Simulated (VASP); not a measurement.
# Fe (P6_3/mmc) in VASP: further runs, part 2 of 3

VASP 6.6.1.

## Step 3: Relaxation of cell and atoms, PBE

This run uses another cell than the first one, of 12.65 Å³/atom, 0.989 times its volume.

INCAR

```
SYSTEM = Fe
PREC     = Accurate       ! precision mode
ENCUT    = 600            ! plane-wave cutoff, eV
EDIFF    = 1E-6           ! SCF threshold, eV
ISMEAR   = 0              ! smearing method
SIGMA    = 0.1            ! smearing width, eV
LREAL    = .False.        ! projectors in reciprocal space
LASPH    = .True.         ! aspherical terms in the spheres
NELM     = 100            ! most SCF steps
ALGO     = Normal         ! electronic algorithm
ISIF     = 3              ! what is computed and relaxed
LWAVE    = .False.        ! write WAVECAR
LCHARG   = .False.        ! write CHGCAR
GGA      = PE             ! functional
IBRION   = 2              ! ionic algorithm
NSW      = 90             ! ionic steps
EDIFFG   = -0.04          ! ionic threshold
```

KPOINTS

```
Automatic mesh
0
Gamma
  9 9 2
  0 0 0
```

POSCAR

```
Fe
1.0
    2.7785376220      0.0000000000      0.0000000000
   -1.3892688110      2.4062841661      0.0000000000
    0.0000000000      0.0000000000      7.5675618161
Fe
4
Direct
    0.0000000000      0.0000000000      0.2500000000
    0.0000000000      0.0000000000      0.7500000000
    0.3333333333      0.6666666667      0.7500000000
    0.6666666667      0.3333333333      0.2500000000
```

Potentials or basis: VASP PAW PBE potentials, release 64 (Fe).

Started as:

```bash
> cat potpaw_PBE.64/Fe/POTCAR > POTCAR
> mpirun -np 1 vasp_std > vasp.out
```

OUTCAR:

```text
SYSTEM = Fe
   PREC = Accurate
   ENCUT = 600
   EDIFF = 1E-6
   ISMEAR = 0
   LREAL = .False.
   LASPH = .True.
   NELM = 100
   ISIF = 3
   GGA = PE
   IBRION = 2
   NSW = 90
   EDIFFG = -0.04

 ion  position               nearest neighbor table
   1  0.000  0.000  0.250-   4 1.60   4 1.60   4 1.60
   2  0.000  0.000  0.750-   3 1.60   3 1.60   3 1.60
   3  0.333  0.667  0.750-   2 1.60   2 1.60   2 1.60
   4  0.667  0.333  0.250-   1 1.60   1 1.60   1 1.60

  LATTYP: Found a hexagonal cell.
 ALAT       =     2.7785376220
 C/A-ratio  =     2.7235772358

  Lattice vectors:

 A1 = (   2.7785376220,   0.0000000000,   0.0000000000)
 A2 = (  -1.3892688110,   2.4062841661,   0.0000000000)
 A3 = (   0.0000000000,   0.0000000000,   7.5675618161)

Analysis of symmetry for initial positions (statically):
[... 785 lines left out ...]
  Total      -43.5919255    -43.5919255     -8.9882246      0.0000000      0.0000000      0.0000000
  in kB     -405.7208077   -405.7208078    -83.6556241      0.0000000      0.0000000      0.0000000
  external PRESSURE =    -298.3657466 kB  Pullay stress =       0.0000000 kB
[... 1178 lines left out ...]
     19       4.3544      0.00000
     20       4.3544      0.00000

[... ionic steps 4 to 15 ...]

--------------------------------------- Ionic step       16  -------------------------------------------

 number of electron      32.0000055 magnetization

------------------------ aborting loop because EDIFF is reached ----------------------------------------
[... 71 lines left out ...]
--------------------------------------- Ionic step       18  -------------------------------------------

 number of electron      32.0000041 magnetization

 Free energy of the ion-electron system (eV)
  ---------------------------------------------------
  ext. energy  EPLUGINS =         0.00000000
  ---------------------------------------------------
  free energy    TOTEN  =       -28.32559714 eV

  energy without entropy =      -28.28292292  energy(sigma->0) =      -28.30426003

 E-fermi :   5.0478     XC(G=0): -12.3342

 val. band max:        5.0256166025   @ k =   0.0000   0.0000   0.0000
 cond. band min:       5.0560723944   @ k =   0.1111   0.0000   0.5000
 fundamental gap:      0.0304557919
 Fermi energy:         5.0478276615
[... 581 lines left out ...]
  FREE ENERGIE OF THE ION-ELECTRON SYSTEM (eV)
  ---------------------------------------------------
  free  energy   TOTEN  =       -28.3255971365 eV

  energy  without entropy=      -28.2829229230  energy(sigma->0) =      -28.30426003

 reached required accuracy - stopping structural energy minimisation
```

OSZICAR:

```text
N       E                     dE             d eps       ncg     rms          rms(c)
DAV:   1     0.297497427663E+03    0.29750E+03   -0.16561E+04   960   0.236E+03
DAV:   2     0.212598068141E+02   -0.27624E+03   -0.26103E+03   960   0.418E+02
DAV:   3    -0.814353272425E+01   -0.29403E+02   -0.27708E+02  1300   0.168E+02
DAV:   4    -0.952258054109E+01   -0.13790E+01   -0.13398E+01  1120   0.455E+01
[... 318 lines left out ...]
DAV:   2    -0.283259653792E+02    0.19338E-02   -0.24223E-02  1152   0.213E+00    0.120E-01
DAV:   3    -0.283257551854E+02    0.21019E-03   -0.25601E-03  1252   0.859E-01    0.162E-01
DAV:   4    -0.283256295891E+02    0.12560E-03   -0.52201E-04  1416   0.504E-01    0.430E-02
DAV:   5    -0.283255980689E+02    0.31520E-04   -0.59954E-05  1092   0.876E-02    0.123E-02
DAV:   6    -0.283255971365E+02    0.93239E-06   -0.85346E-06  1316   0.300E-02
  18 F= -.28325597E+02 E0= -.28304260E+02  d E =-.110120E+00
```

Run time: 5.3 min. Hardware: 1 thread of Intel Xeon 6975P-C (Granite Rapids), shared host; peak memory 0.18 GiB.

Results:

| Quantity | Value |
| --- | --- |
| Free energy | -28.3256 eV |
| Relaxed volume | 12.70 Å³/atom |
| Relaxed cell | a = 3.709 Å, b = 3.709 Å, c = 4.264 Å, α = 90.00°, β = 90.00°, γ = 120.00° |
| Space group after relaxing (to 0.05 Å) | P6_3/mmc (No. 194) |
| Energy gained by relaxing | 4899.9 meV/atom |
| Ionic steps | 18 |
| Pressure after relaxing | 0.0 GPa |

Step by step:
| step | energy change (eV) | largest force (eV/Å) | pressure (GPa) | volume (Å³) |
| --- | --- | --- | --- | --- |
| 1 | 0.0000 | 0.0000 | 148.60 | 50.60 |
| 2 | -0.9487 | 0.0000 | -29.84 | 172.14 |
| 3 | -13.7129 | 0.0000 | -14.94 | 96.44 |
| 4 | -14.3522 | 0.0000 | -11.32 | 89.71 |
| 5 | -14.6505 | 0.0000 | 0.92 | 78.86 |
| 6 | -14.6974 | 0.0000 | -3.80 | 82.05 |
| 7 | -14.6989 | 0.0000 | -2.89 | 81.35 |
| 8 | -14.9700 | 0.0000 | -3.78 | 77.58 |
| 9 | -16.5227 | 0.0000 | -7.05 | 66.19 |
| 10 | -18.5549 | 0.0000 | 45.17 | 42.85 |
| 11 | -18.5408 | 0.0000 | -5.05 | 56.00 |
| 12 | -19.3761 | 0.0000 | 7.73 | 49.45 |
| 13 | -19.4020 | 0.0000 | 13.00 | 48.03 |
| 14 | -19.4873 | 0.0000 | 12.46 | 47.88 |
| 15 | -19.4893 | 0.0000 | 12.59 | 47.82 |
| 16 | -19.5718 | 0.0000 | 5.99 | 49.26 |
| 17 | -19.5992 | 0.0000 | -0.50 | 50.93 |
| 18 | -19.5994 | 0.0000 | -0.04 | 50.79 |

Final structure:
```cif
data_structure
_symmetry_space_group_name_H-M 'P 1'
_symmetry_Int_Tables_number 1
_cell_length_a 3.7086
_cell_length_b 3.7086
_cell_length_c 4.2644
_cell_angle_alpha 90.000
_cell_angle_beta 90.000
_cell_angle_gamma 120.000
_cell_volume 50.79
loop_
_atom_site_label
_atom_site_type_symbol
_atom_site_fract_x
_atom_site_fract_y
_atom_site_fract_z
_atom_site_occupancy
Fe1 Fe 0.00000 0.00000 0.25000 1
Fe2 Fe 0.00000 0.00000 0.75000 1
Fe3 Fe 0.33333 0.66667 0.75000 1
Fe4 Fe 0.66667 0.33333 0.25000 1
```

Caveat: the k points lie up to 0.74 Å⁻¹ apart in the final cell; the bands computed are all filled at some k points, so no gap is given; the run has no spin polarisation.

## Step 4: Single point, PBE, collinear spin, ferromagnetic start

This run uses another cell than the first one, of 12.03 Å³/atom, 0.941 times its volume.

INCAR

```
SYSTEM = Fe
PREC     = Accurate       ! precision mode
ENCUT    = 520            ! plane-wave cutoff, eV
EDIFF    = 1E-6           ! SCF threshold, eV
ISMEAR   = 0              ! smearing method
SIGMA    = 0.1            ! smearing width, eV
LREAL    = .FALSE.        ! projectors in reciprocal space
LASPH    = .TRUE.         ! aspherical terms in the spheres
NELM     = 150            ! most SCF steps
ALGO     = Normal         ! electronic algorithm
ISIF     = 2              ! what is computed and relaxed
LWAVE    = .FALSE.        ! write WAVECAR
LCHARG   = .FALSE.        ! write CHGCAR
ISPIN    = 2              ! spin polarisation
MAGMOM   = 2.86 2.86 2.86 2.86 ! initial moments
LORBIT   = 11             ! projections on sites
LMAXMIX  = 4              ! l up to which the mixer works
GGA      = PE             ! functional
NBANDS   = 28             ! bands
```

KPOINTS

```
regular mesh
0
G
  21 21 6
  0 0 0
```

POSCAR

```
Fe
1.0
    2.5314340870      0.0000000000      0.0000000000
   -1.2657170435      2.1922862273      0.0000000000
    0.0000000000      0.0000000000      8.6690958296
Fe
4
Direct
    0.0000000000      0.0000000000      0.0000000000
    0.0000000000      0.0000000000      0.5000000000
    0.3333333333      0.6666666667      0.7500000000
    0.6666666667      0.3333333333      0.2500000000
```

Started as:

```bash
> cat potpaw_PBE.64/Fe/POTCAR > POTCAR
> mpirun -np 1 vasp_std > vasp.out
```

Wall time 4.3 min (1 thread of Intel Xeon 6975P-C (Granite Rapids), shared host); peak memory 0.44 GiB.

Results (log left out):

- Free energy: -32.2871 eV
- Pressure: -0.2 GPa
- Net moment: 10.28 μB per cell
- Site moments: Fe +2.56 μB
- Valence electrons inside the program's atomic spheres: Fe 7.17, 7.16

Stress tensor (GPa, compression positive):
```
-0.31  0.00  0.00
 0.00 -0.31  0.00
 0.00  0.00 -0.06
```

Levels at points of the mesh, in eV from the Fermi level:
Spin up:
```csv
k point,band 17,band 18,band 19,band 20,band 21,band 22,band 23,band 24,band 25,band 26
"(0.00, 0.00, 0.00)",-1.56,-1.21,-1.21,-1.05,-1.05,-0.67,-0.67,-0.63,5.40,12.81
"(0.00, 0.00, 0.50)",-1.41,-1.41,-1.41,-1.41,-0.82,-0.82,-0.82,-0.82,7.96,7.96
```
Spin down:
| k point | band 8 | band 9 | band 10 | band 11 | band 12 | band 13 | band 14 | band 15 |
| --- | --- | --- | --- | --- | --- | --- | --- | --- |
| (0.00, 0.00, 0.00) | -0.43 | 0.00 | 0.00 | 0.02 | 0.02 | 0.22 | 0.22 | 0.26 |
| (0.00, 0.00, 0.50) | -0.61 | 0.05 | 0.05 | 0.05 | 0.05 | 0.19 | 0.19 | 0.19 |

## Step 5: Single point, PBE, collinear spin, ferromagnetic start

This run uses another cell than the first one, of 12.05 Å³/atom, 0.942 times its volume.

INCAR

```
SYSTEM = Fe
PREC     = Accurate       ! precision mode
ENCUT    = 520            ! plane-wave cutoff, eV
EDIFF    = 1E-6           ! SCF threshold, eV
ISMEAR   = 0              ! smearing method
SIGMA    = 0.1            ! smearing width, eV
LREAL    = .False.        ! projectors in reciprocal space
LASPH    = .True.         ! aspherical terms in the spheres
NELM     = 150            ! most SCF steps
ALGO     = Normal         ! electronic algorithm
ISIF     = 2              ! what is computed and relaxed
LWAVE    = .False.        ! write WAVECAR
LCHARG   = .False.        ! write CHGCAR
ISPIN    = 2              ! spin polarisation
MAGMOM   = 2.97 2.97 2.95 2.95 ! initial moments
LORBIT   = 11             ! projections on sites
LMAXMIX  = 4              ! l up to which the mixer works
GGA      = PE             ! functional
NBANDS   = 28             ! bands
```

KPOINTS

```
regular mesh
0
Gamma
  9 9 2
  0 0 0
```

POSCAR

```
Fe
1.0
    2.5269594985      0.0000000000      0.0000000000
   -1.2634797493      2.1884111201      0.0000000000
    0.0000000000      0.0000000000      8.7138798994
Fe
4
Direct
    0.0000000000      0.0000000000      0.0000000000
    0.0000000000      0.0000000000      0.5000000000
    0.3333333333      0.6666666667      0.7500000000
    0.6666666667      0.3333333333      0.2500000000
```

Started as:

```bash
> cat potpaw_PBE.64/Fe/POTCAR > POTCAR
> mpirun -np 1 vasp_std > vasp.out
```

It took 43 s on 1 thread of Intel Xeon 6975P-C (Granite Rapids), shared host; peak memory 0.2 GiB.

Results (log left out):

- Free energy: -32.2741 eV
- Pressure: -0.2 GPa
- Net moment: 10.30 μB per cell
- Site moments: Fe +2.56, +2.57 μB
- Valence electrons inside the program's atomic spheres: Fe 7.16

Stress tensor (GPa, compression positive):
```
-0.38  0.00  0.00
 0.00 -0.38  0.00
 0.00  0.00  0.03
```

Levels at points of the mesh, in eV from the Fermi level:
Spin up:
| k point | band 19 | band 20 | band 21 | band 22 | band 23 | band 24 |
| --- | --- | --- | --- | --- | --- | --- |
| (0.00, 0.00, 0.00) | -1.20 | -1.05 | -1.05 | -0.69 | -0.68 | -0.68 |
| (0.00, 0.00, 0.50) | -1.40 | -1.40 | -0.82 | -0.82 | -0.82 | -0.82 |
Spin down:
```
           k point  band 7  band 8  band 9  band 10  band 11  band 12  band 13  band 14
(0.00, 0.00, 0.00)   -0.52   -0.47    0.01     0.01     0.03     0.03     0.22     0.22
(0.00, 0.00, 0.50)   -0.64   -0.64    0.05     0.05     0.05     0.05     0.19     0.19
```

Caveat: the k points lie up to 0.36 Å⁻¹ apart.

[end of part 2 of 3]

A closer look at the VASP input:

There is a warning in the output of one of the VASP runs behind these results (Fe, PBE, 9×9×2 mesh):

```
Your highest band is occupied at some k-points! Unless you are
performing a calculation for an insulator or semiconductor, without
unoccupied bands, you have included TOO FEW BANDS!! Please increase
the parameter NBANDS in file INCAR to ensure that the highest band
is unoccupied at all k-points. It is always recommended to include
a few unoccupied bands to accelerate the convergence of
molecular-dynamics runs (even for insulators or semiconductors),
since the presence of unoccupied bands improves wavefunction
prediction and helps to suppress 'band-crossings'.
```

With 20 bands the highest one wasn't always empty. A run without an empty band can't tell whether further states should be occupied, and if they should, its results are off.

The run was repeated with this line in the INCAR, and nothing else changed:

```
NBANDS = 28
```

The warning no longer appears.

|  | first run | second run |
| --- | --- | --- |
| energy per atom, σ → 0 (eV) | -7.0761 | -7.0763 |
| relaxed volume per atom (Å³) | 12.70 | 12.70 |
| relaxed length of the first cell vector (Å) | 3.709 | 3.708 |
| relaxed length of the third cell vector (Å) | 4.264 | 4.267 |

Here the values hardly move, which could only be known by checking.

Both runs used VASP 6.6.1, the later one in a build with local bug fixes. The second took 5.8 min on one core of an Intel Xeon 6975P-C, on a shared host.
